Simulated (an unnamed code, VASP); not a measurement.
# Cross-check of GaSe between VASP and the unnamed code, part 2 of 2

Aim: how closely do two programs agree when they are given the same cell, functional and k mesh? The cell is taken from a series of runs on this material, whose earlier steps may have relaxed, scaled, displaced or heated it; both programs get it as it stands.

VASP 6.6.1 and the unnamed code.

So far: Starting point; VASP: dielectric response, PBEsol.

### 3. The unnamed code: dielectric response, PBEsol

Level of this step: the unnamed code beside VASP: Kohn-Sham DFT, plane waves, PBEsol (unnamed code).

Unnamed-code runs on norm-conserving files, of PseudoDojo where its log says so.

The same cell, functional and mesh now go to the unnamed code, which takes its cutoff from its data sets.

Input file input.yaml:

```yaml
crystal:
  lattice:
    - [3.742, 0.0, 0.0]
    - [-1.871, 3.240667061, 0.0]
    - [0.0, 0.0, 15.919]
  atoms:
    - { symbol: Ga, position: [0.3333333333, 0.6666666667, 0.177] }
    - { symbol: Ga, position: [0.6666666667, 0.3333333333, 0.677] }
    - { symbol: Ga, position: [0.3333333333, 0.6666666667, 0.323] }
    - { symbol: Ga, position: [0.6666666667, 0.3333333333, 0.823] }
    - { symbol: Se, position: [0.3333333333, 0.6666666667, 0.6] }
    - { symbol: Se, position: [0.6666666667, 0.3333333333, 0.1] }
    - { symbol: Se, position: [0.3333333333, 0.6666666667, 0.9] }
    - { symbol: Se, position: [0.6666666667, 0.3333333333, 0.4] }
kpoints:
  mp_grid: { grid: [7, 7, 2] }
scf:
  occupations: { method: fixed }
hamiltonian:
  xc: pbesol
  pseudopotentials: { kind: nc }
dielectric: {}
```

On the command line:

```bash
> dft run input.yaml --threads 4 --pin off --max-ram 16384MiB --backend cpu --events-out ev --progress --plain --runs-dir out
```

Numbers of over 12 decimals in the logs are rounded to 6 here.

Output:

```text
Engine: dft, x86_64-unknown-linux-gnu
Pseudopotentials: kind: nc
Pseudopotential: Ga, nc, valence charge 13, recommended cutoff 1088.45545 eV (normal), Ga.nc.paw (PseudoDojo's, or run here from an input of PseudoDojo's: the run reads no file of this project's for it)
Pseudopotential: Se, nc, valence charge 16, recommended cutoff 1170.089609 eV (normal), Se.nc.paw (PseudoDojo's, or run here from an input of PseudoDojo's: the run reads no file of this project's for it)
Functional definition: PBEsol
  exchange = pbesol_x
  correlation = pbesol_c
Crystal: 8 atoms, lattice volume = 193.043 Å³
Basis set: ecut = 1170.089609 eV, 17597 PW (Γ), exchange–correlation on 90×90×360 points (8 copies of the dense FFT grid, shifted against one another)
Bands: 70, of which v1, the nominal top of the filled ones, is band 58 counted from 1 (57 counted from 0)
Symmetry: 24 space group operations
k-points: 32 of 98 (irreducible under 2 space group operations, time reversal used)
Non-local potential: Ga, projectors of the file, l = 0: 2, l = 1: 2, l = 2: 2
Non-local potential: Se, projectors of the file, l = 0: 2, l = 1: 2, l = 2: 2
Initial density: superposition of atomic densities (chi_scale 0.1, normalization cell, long waves kept (reshape's long-wave potential 0.81 eV rms))
Initial wavefunctions: pseudopotential atomic-orbital guess
Functional: x = pbesol(κ = 0.804, μ = 0.123457), c = pbesol(β = 0.046)
SCF iter   1: F=—  HF=-21505.661209 eV  |F-HF|=—  |Δ(HF+E_count)|=         —  Δρ=6.98e-2  dr2=4.88e1  ethr=3.10e-3  ⟨swp⟩=5.0  Hψ=7055  notcnv=0  defer=308
preconditioner: auto → Resta (q_TF=auto, 2.506 Å⁻¹)  ε∞=3.2  [insulator: Δε(μ)=0.481 eV  Ē_g=15.789 eV  n_scr=66 (ndim 8)  ℏωp=23.3 eV  f_vac=0.037  ε∞_Penn≈3.2]
SCF iter   2: F=—  HF=-21497.284155 eV  |F-HF|=—  |Δ(HF+E_count)|=    8.38e0  Δρ=2.32e-2  dr2=1.35e0  ethr=3.10e-3  ⟨swp⟩=4.8  Hψ=6046  notcnv=0  defer=293
SCF iter   3: F=—  HF=-21497.042447 eV  |F-HF|=—  |Δ(HF+E_count)|=   2.42e-1  Δρ=1.22e-2  dr2=2.47e-1  ethr=1.16e-3  ⟨swp⟩=2.8  Hψ=2677  notcnv=0  defer=314
SCF iter   4: F=—  HF=-21496.989234 eV  |F-HF|=—  |Δ(HF+E_count)|=   5.32e-2  Δρ=1.41e-3  dr2=1.36e-2  ethr=2.13e-4  ⟨swp⟩=2.9  Hψ=2905  notcnv=0  defer=316
SCF iter   5: F=—  HF=-21496.989331 eV  |F-HF|=—  |Δ(HF+E_count)|=   9.71e-5  Δρ=5.13e-4  dr2=4.44e-4  ethr=1.17e-5  ⟨swp⟩=3.1  Hψ=2574  notcnv=0  defer=318
SCF iter   6: F=—  HF=-21496.989868 eV  |F-HF|=—  |Δ(HF+E_count)|=   5.37e-4  Δρ=1.89e-4  dr2=6.69e-5  ethr=3.83e-7  ⟨swp⟩=2.0  Hψ=3282  notcnv=0  defer=320
SCF iter   7: F=—  HF=-21496.989906 eV  |F-HF|=—  |Δ(HF+E_count)|=   3.84e-5  Δρ=4.27e-5  dr2=3.10e-6  ethr=5.77e-8  ⟨swp⟩=2.0  Hψ=3221  notcnv=0  defer=318
SCF iter   8: F=—  HF=-21496.989505 eV  |F-HF|=—  |Δ(HF+E_count)|=   4.02e-4  Δρ=1.06e-5  dr2=2.63e-7  ethr=2.67e-9  ⟨swp⟩=2.0  Hψ=3560  notcnv=0  defer=313
SCF iter   9: F=—  HF=-21496.989505 eV  |F-HF|=—  |Δ(HF+E_count)|=   6.96e-7  Δρ=2.22e-6  dr2=9.68e-9  ethr=2.26e-10  ⟨swp⟩=2.0  Hψ=2581  notcnv=0  defer=313
SCF iter  10: F=—  HF=-21496.989505 eV  |F-HF|=—  |Δ(HF+E_count)|=   1.11e-8  Δρ=4.13e-7  dr2=3.66e-10  ethr=8.35e-12  ⟨swp⟩=2.2  Hψ=3376  notcnv=0  defer=313
SCF iter  11: F=-21496.989505 eV  HF=-21496.989505 eV  |F-HF|=7.28e-12  |Δ(HF+E_count)|=  4.66e-10  Δρ=8.69e-8  dr2=2.86e-11  ethr=1.00e-12  ⟨swp⟩=12.4  Hψ=9552  notcnv=0
SCF 1 converged in 11 iterations: F = -21496.989505 eV  dr2 = 2.86e-11
NSCF: frozen V_eff on 6 k-points
DFPT response loops at Γ: preconditioner auto → Resta (q_TF=auto, 2.506 Å⁻¹)  ε∞=7.4 (no band partly filled); β = 1.00, the filter's whole step (`scf.mixing.beta` (0.50) is not read by the response loops at its default; to damp them type it under 1.00, their step now; it binds the ground state too); Broyden in place of MSR1
── the response to a field inside a basis, on 14×14×4 k-points: an SCF that follows is theirs, and a resumed run solves both again ──
Bands: 59, of which v1, the nominal top of the filled ones, is band 58 counted from 1 (57 counted from 0)
k-points: 112 of 784 (irreducible under 8 space group operations)
Initial density: handed on by an earlier stage of this run
Initial wavefunctions: pseudopotential atomic-orbital guess (no wavefunctions were taken with the density)
Eigensolver: Dense (112 Hₖ)
SCF iter   1: F=—  HF=-21495.662985 eV  |F-HF|=—  |Δ(HF+E_count)|=         —  Δρ=8.67e-4  dr2=3.52e-4  ethr=1.00e-1
preconditioner: auto → Resta (q_TF=auto, 2.506 Å⁻¹)  ε∞=4.5  [insulator: Δε(μ)=1.284 eV  Ē_g=12.421 eV  n_scr=66 (ndim 8)  ℏωp=23.3 eV  f_vac=0.080  ε∞_Penn≈4.5]
SCF iter   2: F=—  HF=-21495.663070 eV  |F-HF|=—  |Δ(HF+E_count)|=   8.58e-5  Δρ=4.60e-4  dr2=1.27e-4  ethr=3.03e-7
SCF iter   3: F=—  HF=-21495.663108 eV  |F-HF|=—  |Δ(HF+E_count)|=   3.75e-5  Δρ=4.39e-5  dr2=4.21e-6  ethr=1.09e-7
SCF iter   4: F=—  HF=-21495.663109 eV  |F-HF|=—  |Δ(HF+E_count)|=   1.38e-6  Δρ=1.38e-5  dr2=3.43e-7  ethr=3.63e-9
SCF iter   5: F=-21495.663110 eV  HF=-21495.663109 eV  |F-HF|=1.88e-8  |Δ(HF+E_count)|=   2.80e-7  Δρ=2.81e-6  dr2=2.19e-8  ethr=2.96e-10
SCF 1 converged in 5 iterations: F = -21495.663110 eV  dr2 = 2.19e-8
DFPT response loops at Γ: preconditioner auto → Resta (q_TF=auto, 2.506 Å⁻¹)  ε∞=6.8 (no band partly filled); β = 1.00, the filter's whole step (`scf.mixing.beta` (0.50) is not read by the response loops at its default; to damp them type it under 1.00, their step now; it binds the ground state too); Broyden in place of MSR1
SCF converged after 11 iterations
Free energy (F): -21496.989505 eV
Harris-Foulkes:  -21496.989505 eV  (|F-HF|=7.28e-12)
Internal energy: -21496.989505 eV  (E = F + TS)
E sigma→0 (E₀):  -21496.989505 eV
Fermi energy:    8.019521 eV
--- Per-component energies (eV) ---
  E_band       = -1777.373004
  E_kinetic    = 15347.446895
  E_local      = -17745.145920  (includes V_loc(G=0)·N_el)
  E_nonlocal   = -9860.568541
  E_hartree    = 6892.294858
  E_xc         = -4863.276211
  E_vxc        = -3303.695177  (∫ρ·V_xc dr)
  E_ewald      = -11267.740585
  E_smearing   = -0.000000  (= −TS)
  E_closure    = -0.000000  (closes the sum)
  Σ components = -21496.989505   (vs F -21496.989505, Δ=0.00e0)
--- Band table (eV; the first three rows and the last of 32) ---
  k-point 0: bands = [... 54 lower, 6.9730, 7.1157, 7.1157, 8.0195, 9.1233, 10.1745, 10.4280, 10.5053, ... 8 higher]
  k-point 1: bands = [... 54 lower, 7.0717, 7.0717, 7.1202, 7.1202, 9.7819, 9.7819, 10.4643, 10.4643, ... 8 higher]
  k-point 2: bands = [... 54 lower, 6.6692, 6.7615, 6.8473, 7.8002, 10.2901, 10.7065, 10.7887, 10.9929, ... 8 higher]
  k-point 31: bands = [... 54 lower, 5.6618, 5.6618, 6.4564, 6.4564, 10.1780, 10.1780, 10.6175, 10.6175, ... 8 higher]
--- Dielectric response (ions clamped): 3 representative field directions + reference, inside a basis on a mesh of 784 k-points (Σ response iterations 15) ---
  ε∞ (high-frequency dielectric tensor):
        8.606400    -0.000000     0.000000
        0.000000     8.606400     0.000000
        0.000000     0.000000     6.804344
  Born effective charges Z* (e; rows j = field, columns β = displacement):
    site 0:
         2.17497    0.00000   -0.00000
         0.00000    2.17497   -0.00000
         0.00000   -0.00000    0.86131
    site 1:
         2.17497    0.00000   -0.00000
        -0.00000    2.17497    0.00000
        -0.00000    0.00000    0.86131
    site 2:
         2.17497   -0.00000   -0.00000
         0.00000    2.17497    0.00000
         0.00000    0.00000    0.86131
    site 3:
         2.17497    0.00000    0.00000
         0.00000    2.17497    0.00000
         0.00000    0.00000    0.86131
    site 4:
        -2.17497   -0.00000    0.00000
        -0.00000   -2.17497    0.00000
        -0.00000    0.00000   -0.86131
    site 5:
        -2.17497   -0.00000   -0.00000
        -0.00000   -2.17497   -0.00000
        -0.00000   -0.00000   -0.86131
    site 6:
        -2.17497    0.00000   -0.00000
         0.00000   -2.17497   -0.00000
         0.00000   -0.00000   -0.86131
    site 7:
        -2.17497    0.00000   -0.00000
         0.00000   -2.17497    0.00000
        -0.00000    0.00000   -0.86131
  Z* charge neutrality: 7.458e-2 e pre-enforcement
  solved inside a basis spanned on kpoints, on 14×14×4 k-points, its susceptibility summed on 22×22×6: ε∞ is read to err by 6.9e-2, Z* by 3.5e-2 e (field_mesh: kpoints solves on kpoints); Z* is corrected for what the basis lacks
```

Wall time 3.4 min (4 threads of AMD EPYC 9R45 (Zen 5), shared host); peak memory 7.7 GiB.

Reading the cycles: dr2 is the Hartree energy of the density residual (eV), the measure of convergence; HF is the Harris–Foulkes estimate of the energy, which meets the free energy F at convergence.

### 4. Comparison

Known differences besides the potentials themselves: fixed occupations in the unnamed code, narrow Gaussian smearing in VASP; VASP's response is taken on the typed mesh, the unnamed code refines its own for the field response alone; the data sets hold 116 valence electrons in the unnamed code (on norm-conserving files, of PseudoDojo where its log says so) and 76 in VASP; the cutoff is 1170.09 eV in the unnamed code and 400 eV in VASP. Total energies have different zeros and are not compared.

Compared:

| quantity | unnamed code | VASP | difference |
| --- | --- | --- | --- |
| ε∞ xx | 8.61 | 9.08 | -5.23 % |
| ε∞ yy | 8.61 | 9.08 | -5.23 % |
| ε∞ zz | 6.80 | 7.40 | -8.05 % |

### 5. Results

```
difference in ε∞ zz (dielectric response, PBEsol) : -8.0 %
```

**Reading.** The difference in ε∞ zz is -8.0 % (dielectric response, PBEsol), beyond the 5 % picked in this series as the mark of a large difference. The data sets hold unlike numbers of valence electrons (116 in the unnamed code and 76 in VASP), so part of the differences may come from the potentials. What causes the difference of the dielectric response, PBEsol pair stays open here. Such differences can come from data sets, numerical settings and the points named under the comparisons, not from the functional's error against experiment.

### Going back: too coarse a k mesh for the dielectric tensor

The run discussed here is shown in an earlier part, not in this one.

The dielectric tensor of VASP's dielectric run of GaSe at PBEsol comes from a 7×7×2 mesh. It converges far more slowly with the k mesh than the energy does, because the transitions with the least energy weigh most and often lie in a small part of the zone. VASP doesn't warn of that, so only denser meshes can show it.

The rerun has a denser mesh. Changes to INCAR:

```diff
-KPAR = 2
+KPAR = 4
```

KPOINTS:

```
Automatic mesh
0
Gamma
14 14 4
0 0 0
```

KPAR shares the k points among the ranks and VASP rounds the bands to 48 for these ranks. The runs side by side:

| run | k mesh | ε∞ xx | ε∞ zz |
| --- | --- | --- | --- |
| first run | 7×7×2 | 9.081 | 7.400 |
| the same again | 7×7×2 | 9.081 | 7.400 |
| test | 11×11×3 | 8.606 | 6.874 |
| rerun | 14×14×4 | 8.570 | 6.800 |

The series hasn't fully settled: in its last step ε∞ zz goes from 6.874 to 6.800 (-1.1 %), so the rerun is still uncertain by at least that much. The first run was on 2 MPI ranks of Intel Xeon Platinum 8488C (Sapphire Rapids), shared host. The new runs used another build of VASP 6.6.1, on 32 MPI ranks of AMD EPYC (Zen 5) in a virtual machine, shared host.

ε∞ xx goes from 9.081 to 8.570 (-5.6 %) and ε∞ zz goes from 7.400 to 6.800 (-8.1 %). The new values replace the first ones. The other numbers above are still those of the first settings.

Beside the unnamed code, whose run is unchanged and keeps its own mesh (differences are the unnamed code less VASP):

| quantity | unnamed code | VASP, first | VASP, rerun | difference, first | difference, rerun |
| --- | --- | --- | --- | --- | --- |
| ε∞ xx | 8.606 | 9.081 | 8.570 | -0.475 | +0.036 |
| ε∞ zz | 6.804 | 7.400 | 6.800 | -0.596 | +0.005 |

The rerun lies closer to the unnamed code in every row, so VASP's set-up was at least part of the first difference there.

[Lines on the potential files, build, host, timing and source positions are cut from VASP's logs without a mark.]

[Logs are printed without paths, hosts, clocks, repeated set-up lines and the standing remarks that a program may print on its own settings, such as how far it seeks lower states.]

[Hosts, paths, dates, database ids (printed as entryN), source tags and the programs' standing remarks are cut or masked in the printed files.]

[VASP runs that did not converge can be left out without a line of their own.]
